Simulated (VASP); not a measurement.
# TePb (Fm-3m) in VASP: G0W0 quasiparticle levels with PBE

Aim: the G0W0 quasiparticle levels of TePb with PBE.

Everything below comes from runs of VASP 6.6.1. Logs are shortened: lines on timing, memory, paths and dates and some standing lists are left out, and cuts for length are marked.

## 1. The cell of the first run

The structure is cubic, space group Fm-3m (No. 225). The conventional cell has a = 6.536 Å, b = 6.536 Å, c = 6.536 Å, α = 90.00°, β = 90.00°, γ = 90.00°. Within 4.3 Å of Te (site symmetry m-3m) lie 6 Pb at 3.27 Å. Pb (site symmetry m-3m) has 6 Te at 3.27 Å within 4.3 Å.

## 2. G0W0 quasiparticle levels, PBE

File POSCAR:

```
TePb
1.0
    0.0000000000      3.2678555508      3.2678555508
    3.2678555508      0.0000000000      3.2678555508
    3.2678555508      3.2678555508      0.0000000000
Te Pb
1 1
Direct
    0.5000000000      0.5000000000      0.5000000000
    0.0000000000      0.0000000000      0.0000000000
```

File INCAR.step1:

```
SYSTEM = TePb
  PREC = Accurate
  ENCUT = 500
  EDIFF = 1E-8
  ISMEAR = 0
  SIGMA = 0.01
  LREAL = .False.
  LASPH = .True.
  NELM = 60
  ALGO = Normal
  LWAVE = .True.
  LCHARG = .False.
  GGA = PE
```

File INCAR.step2:

```
SYSTEM = TePb
  PREC = Accurate
  ENCUT = 500
  EDIFF = 1E-8
  ISMEAR = 0
  SIGMA = 0.01
  LREAL = .False.
  LASPH = .True.
  NELM = 1
  ALGO = Exact
  LWAVE = .True.
  LCHARG = .False.
  GGA = PE
  NBANDS = 161
  LOPTICS = .True.
  ISTART = 1
```

File INCAR.step3:

```
SYSTEM = TePb
  PREC = Accurate
  ENCUT = 500
  EDIFF = 1E-8
  ISMEAR = 0
  SIGMA = 0.01
  LREAL = .False.
  LASPH = .True.
  ALGO = EVGW0
  LWAVE = .False.
  LCHARG = .False.
  GGA = PE
  NELMGW = 1
  NBANDS = 161
  ENCUTGW = 100.0
  NOMEGA = 48
  PRECFOCK = Fast
  ISTART = 1
  NBANDSGW = 19
```

File KPOINTS:

```
Automatic mesh
0
Gamma
  2 2 2
  0 0 0
```

Potentials or basis: VASP PAW PBE potentials, release 64 (Te_GW, Pb_d_GW).

Launch:

```bash
$ cat potpaw_PBE.64/Te_GW/POTCAR potpaw_PBE.64/Pb_d_GW/POTCAR > POTCAR
$ cp INCAR.step1 INCAR
$ mpirun -np 1 vasp_std > vasp.out
$ cp INCAR.step2 INCAR
$ mpirun -np 1 vasp_std > vasp.out
$ cp INCAR.step3 INCAR
$ mpirun -np 1 vasp_std > vasp.out
```

OUTCAR:

```text
SYSTEM = TePb
   PREC = Accurate
   ENCUT = 500
   EDIFF = 1E-8
   ISMEAR = 0
   LREAL = .False.
   LASPH = .True.
   GGA = PE
   NELMGW = 1
   ENCUTGW = 100.0
   PRECFOCK = Fast
   ISTART = 1

 ion  position               nearest neighbor table
   1  0.500  0.500  0.500-   2 3.27   2 3.27   2 3.27   2 3.27   2 3.27   2 3.27
   2  0.000  0.000  0.000-   1 3.27   1 3.27   1 3.27   1 3.27   1 3.27   1 3.27

  LATTYP: Found a face centered cubic cell.
 ALAT       =     6.5357111016

  Lattice vectors:

 A1 = (   0.0000000000,   3.2678555508,   3.2678555508)
 A2 = (   3.2678555508,   0.0000000000,   3.2678555508)
 A3 = (   3.2678555508,   3.2678555508,   0.0000000000)

Analysis of symmetry for initial positions (statically):
=====================================================================
 Subroutine PRICEL returns:
 Original cell was already a primitive cell.

 Routine SETGRP: Setting up the symmetry group for a
 face centered cubic supercell.

 Subroutine GETGRP returns: Found 48 space group operations
 (whereof 48 operations were pure point group operations)
 out of a pool of 48 trial point group operations.

The static configuration has the point symmetry O_h .

Analysis of symmetry for dynamics (positions and initial velocities):
=====================================================================
 Subroutine PRICEL returns:
 Original cell was already a primitive cell.

 Routine SETGRP: Setting up the symmetry group for a
 face centered cubic supercell.

 Subroutine GETGRP returns: Found 48 space group operations
 (whereof 48 operations were pure point group operations)
 out of a pool of 48 trial point group operations.

The dynamic configuration has the point symmetry O_h .

 Subroutine INISYM returns: Found 48 space group operations
 (whereof 48 operations are pure point group operations),
 and found     1 'primitive' translations

----------------------------------------------------------------------------------------

                                     Primitive cell

  volume of cell :      69.7941

  direct lattice vectors                    reciprocal lattice vectors
     0.000000000  3.267855551  3.267855551    -0.153005539  0.153005539  0.153005539
     3.267855551  0.000000000  3.267855551     0.153005539 -0.153005539  0.153005539
     3.267855551  3.267855551  0.000000000     0.153005539  0.153005539 -0.153005539

  length of vectors
     4.621445640  4.621445640  4.621445640     0.265013367  0.265013367  0.265013367

  position of ions in fractional coordinates (direct lattice)
     0.500000000  0.500000000  0.500000000
     0.000000000  0.000000000  0.000000000

  ion indices of the primitive-cell ions
   primitive index   ion index
                 1           1
                 2           2

----------------------------------------------------------------------------------------

 KPOINTS: Automatic mesh

Automatic generation of k-mesh.
 Grid dimensions read from file:
 generate k-points for:    2    2    2

 Generating k-lattice:

  Cartesian coordinates                     Fractional coordinates (reciprocal lattice)
    -0.076502770  0.076502770  0.076502770     0.500000000  0.000000000  0.000000000
     0.076502770 -0.076502770  0.076502770     0.000000000  0.500000000  0.000000000
     0.076502770  0.076502770 -0.076502770     0.000000000  0.000000000  0.500000000

  Length of vectors
     0.132506684  0.132506684  0.132506684

  Shift w.r.t. Gamma in fractional coordinates (k-lattice)
     0.000000000  0.000000000  0.000000000

 Subroutine IBZKPT returns following result:
 ===========================================

 Found      3 irreducible k-points:

 Following reciprocal coordinates:
            Coordinates               Weight
  0.000000  0.000000  0.000000      1.000000
  0.500000  0.000000  0.000000      4.000000
  0.500000  0.500000  0.000000      3.000000
   k-points           NKPTS =      3   k-points in BZ     NKDIM =      8   number of bands    NBANDS=    161
   number of dos      NEDOS =    301   number of ions     NIONS =      2
   total plane-waves  NPLWV =  46656
   dimension x,y,z NGX =    36 NGY =   36 NGZ =   36
   dimension x,y,z NGXF=    72 NGYF=   72 NGZF=   72
   ions per type =               1   1
   NGX,Y,Z   is equivalent  to a cutoff of  12.95, 12.95, 12.95 a.u.
   NGXF,Y,Z  is equivalent  to a cutoff of  25.90, 25.90, 25.90 a.u.
 SYSTEM =  TePb
   PREC   = accura    normal or accurate (medium, high low for compatibility)
   ISTART =      1    job   : 0-new  1-cont  2-samecut
   ICHARG =      0    charge: 1-file 2-atom 10-const
   ISPIN  =      1    spin polarized calculation?
   LNONCOLLINEAR =      F non collinear calculations
   LSORBIT =      F    spin-orbit coupling
   LASPH  =      T    aspherical Exc in radial PAW
   ENCUT  =  500.0 eV  36.75 Ry    6.06 a.u.   8.43  8.43  8.43*2*pi/ulx,y,z
   NELM   =     60;   NELMIN=  2; NELMDL=  0     # of ELM steps
   EDIFF  = 0.1E-07   stopping-criterion for ELM
   LREAL  =      F    real-space projection
   EDIFFG = 0.1E-06   stopping-criterion for IOM
   NSW    =      0    number of steps for IOM
   IBRION =     -1    ionic relax: 0-MD 1-quasi-New 2-CG
   NFREE  =      0    steps in history (QN), initial steepest desc. (CG)
   ISIF   =      0    stress and relaxation
   ISYM   =      3    0-nonsym 1-usesym 2-fastsym
   POTIM  = 0.5000    time-step for ionic-motion
   TEBEG  =    0.0;   TEEND  =   0.0 temperature during run
   PSTRESS=    0.0 pullay stress
   NELECT =      22.0000    total number of electrons
   NUPDOWN=      -1.0000    fix difference up-down
   EMIN   =  10.00;   EMAX   =-10.00  energy-range for DOS
   EFERMI =   0.00;   METHOD = LEGACY
   ISMEAR =     0;   SIGMA  =   0.01  broadening in eV -4-tet -1-fermi 0-gaus
   EFERMI_NEDOS =   21; number of points for ismear=-14 and -15
   IALGO  =     38    algorithm
   IMIX   =      4    mixing-type and parameters
     AMIX     =   0.40;   BMIX     =  1.00
     AMIX_MAG =   1.60;   BMIX_MAG =  1.00
  volume/ion in A,a.u.               =      34.90       235.50
  Fermi-wavevector in a.u.,A,eV,Ry     =   1.114148  2.105434 16.889262  1.241326
  Thomas-Fermi vector in A             =   2.250740
   LORBIT       =      0    0 simple, 1 ext, 2 COOP (PROOUT), +10 PAW based schemes
   GGA     = PE    functional components
   LHFCALC =     T    Hartree Fock is set to
   PRECFOCK=fast      Normal, Fast or Accurate (Low or Medium for compatibility)
   ENCUT4O =  -1.0   cutoff for four orbital integrals eV
   NKREDX  =     1    reduce k-point grid by
   NKREDY  =     1    reduce k-point grid by
   NKREDZ  =     1    reduce k-point grid by
   AEXX    =    1.0000 exact exchange contribution
   HFSCREEN=    0.0000 screening length (either q_TF or 0.3 A-1)
   HFSCREENC=   0.0000 screening length for correlation (either q_TF or 0.3 A-1)
   ENCUTFOCK=  -1.0 apply spherical cutoff to Coloumb kernel
   IVDW    =     0    specifies the selected vdW correction
   LEPSILON=     F    determine dielectric tensor
   LRPA    =     F    only Hartree local field effects (RPA)
   LRPAFORCE           =     F    calculate RPA forces
   ENCUTGW             = 100.0    cutoff for response function in eV
   ENCUTGWSOFT         =  80.0    soft cutoff for Coulomb kernel in GW response function in eV
   ENCUTLF             =  -1.0    cutoff for local field effects
   NELMGW              =     1    number of iterations in solving QP/BSE equation
   NELMHF              =     1    number of iterations in the inner HF iteration
   NKREDLFX            =     1    NKREDLFY  =   1   NKREDLFZ  =   1
 non-spin polarized calculation
 Gauss-broadening in eV      SIGMA  =   0.01
  energy-cutoff  :      500.00
  volume of cell :       69.79
 maximum number of plane-waves:      1807
 NGX is ok and might be reduce to    36
  NGX = 18; NGY = 18; NGZ = 18
   NGX = 17   NGY = 17   NGZ = 17
 maximum number of plane-waves:       169
 NGX is ok and might be reduce to    16

 QP shifts <psi_nk| G(iteration)W_0 |psi_nk>: iteration 1
 for sc-GW calculations column KS-energies equals QP-energies in previous step
 and V_xc(KS)=  KS-energies - (<T + V_ion + V_H > + <T+V_H+V_ion>^1  + <V_x>^1)

 k-point   1 :       0.0000    0.0000    0.0000
  band No.  KS-energies  QP-energies   sigma(KS)   V_xc(KS)     V^pw_x(r,r')   Z            occupation Imag(sigma)

      1    -135.9588    -163.1375     -28.8594       5.4444     -36.1981       0.7923       2.0000       1.1179
      2     -13.2741     -21.9329     -20.4773      -9.8446     -25.2890       0.8144       2.0000       0.9608
      3     -13.2741     -21.9329     -20.4773      -9.8446     -25.2890       0.8144       2.0000       0.9608
      4     -13.2741     -21.9329     -20.4773      -9.8446     -25.2890       0.8144       2.0000       0.9608
      5     -13.2703     -21.8939     -20.5087      -9.8762     -25.3712       0.8111       2.0000       0.9803
      6     -13.2703     -21.8939     -20.5087      -9.8762     -25.3712       0.8111       2.0000       0.9803
[... 11 lines left out ...]
     18      11.2003      11.1641      -7.7488      -7.7060      -3.2582       0.8452       0.0000      -0.7125
     19      11.2075      11.1441      -6.2012      -6.1258      -1.5761       0.8418       0.0000      -0.7731

 k-point   2 :       0.5000    0.0000    0.0000
  band No.  KS-energies  QP-energies   sigma(KS)   V_xc(KS)     V^pw_x(r,r')   Z            occupation Imag(sigma)

      1    -135.9586    -163.1774     -28.8594       5.4456     -36.1981       0.7934       2.0000       1.1178
      2     -13.2837     -21.9343     -20.4924      -9.8685     -25.3512       0.8143       2.0000       0.9886
      3     -13.2837     -21.9343     -20.4924      -9.8685     -25.3512       0.8143       2.0000       0.9886
      4     -13.2717     -21.9145     -20.4799      -9.8444     -25.2898       0.8126       2.0000       0.9600
      5     -13.2578     -21.9175     -20.5119      -9.8571     -25.3314       0.8127       2.0000       0.9605
      6     -13.2578     -21.9175     -20.5119      -9.8571     -25.3314       0.8127       2.0000       0.9605
[... 11 lines left out ...]
     18      13.1113      13.4194      -8.1068      -8.4758      -3.4058       0.8351       0.0000      -0.7832
     19      14.2372      14.2405      -7.7900      -7.7939      -2.7929       0.8436       0.0000      -0.9839

 k-point   3 :       0.5000    0.5000    0.0000
  band No.  KS-energies  QP-energies   sigma(KS)   V_xc(KS)     V^pw_x(r,r')   Z            occupation Imag(sigma)

      1    -135.9586    -163.1005     -28.8594       5.4460     -36.1981       0.7912       2.0000       1.1178
      2     -13.3149     -21.9147     -20.4156      -9.8790     -25.3176       0.8162       2.0000       1.0298
      3     -13.2821     -21.9259     -20.4611      -9.8402     -25.2714       0.8138       2.0000       0.9612
      4     -13.2609     -21.9021     -20.5242      -9.8792     -25.3870       0.8118       2.0000       0.9800
      5     -13.2523     -21.8952     -20.5124      -9.8525     -25.3193       0.8108       2.0000       0.9536
      6     -13.2523     -21.8952     -20.5124      -9.8525     -25.3193       0.8108       2.0000       0.9536
[... 11 lines left out ...]
     18      14.6364      14.8309      -7.7424      -7.9729      -2.8831       0.8437       0.0000      -0.9497
     19      15.3081      15.7094      -7.3001      -7.7779      -2.2041       0.8399       0.0000      -0.9614
```

It took 2.1 min on 1 thread of Intel Xeon 8259CL, shared host; peak memory 0.62 GiB.

What came out:

- Quasiparticle gap: 1.36 eV
- Least direct quasiparticle gap: 1.36 eV
- Band gap of the starting levels on the mesh: 0.65 eV
- Least direct gap of the starting levels on the mesh: 0.65 eV

Caveat: the k points lie up to 0.83 Å⁻¹ apart; screening cutoff and mesh are small and nothing is extrapolated, so the quasiparticle values aren't converged; spin-orbit coupling is left out, which moves the levels of the heavy elements.

Refining the calculation:

There is a warning in the output of the VASP run above:

```
Automatic setting of frequency mesh for GW failed. Frequency mesh
properly not suitable for determining QP energies. Consider
increasing number of kpoints.
```

The frequency grid, with NOMEGA = 48 and OMEGAMAX left to VASP, is too coarse for a Kohn–Sham gap of 0.65 eV. The warning speaks of k-points, but it appears when OMEGAMAX/NOMEGA is more than about half the Kohn–Sham gap, and a denser frequency grid ends it on the same k mesh.

So the calculation was run again with these lines in the INCAR, all else as before:

```
NOMEGA = 112
OMEGAMAX = 30
```

The warning no longer appears. A third run, with NOMEGA = 208, tests whether that is enough.

|  | first run | second run | third run |
| --- | --- | --- | --- |
| quasiparticle gap (eV) | 1.36 | 1.04 | 1.04 |

The coarse grid made the gap 0.32 eV too wide. Refining further doesn't move it, so about 1.04 eV is the value to keep from these settings. The k mesh, the bands and the response cutoff are unchanged, so this says nothing about their convergence.

All runs used VASP 6.6.1, the later ones in a build with local bug fixes that don't change this comparison. The second took 42 s on one core of an Intel Xeon 6975P-C, on a shared host.
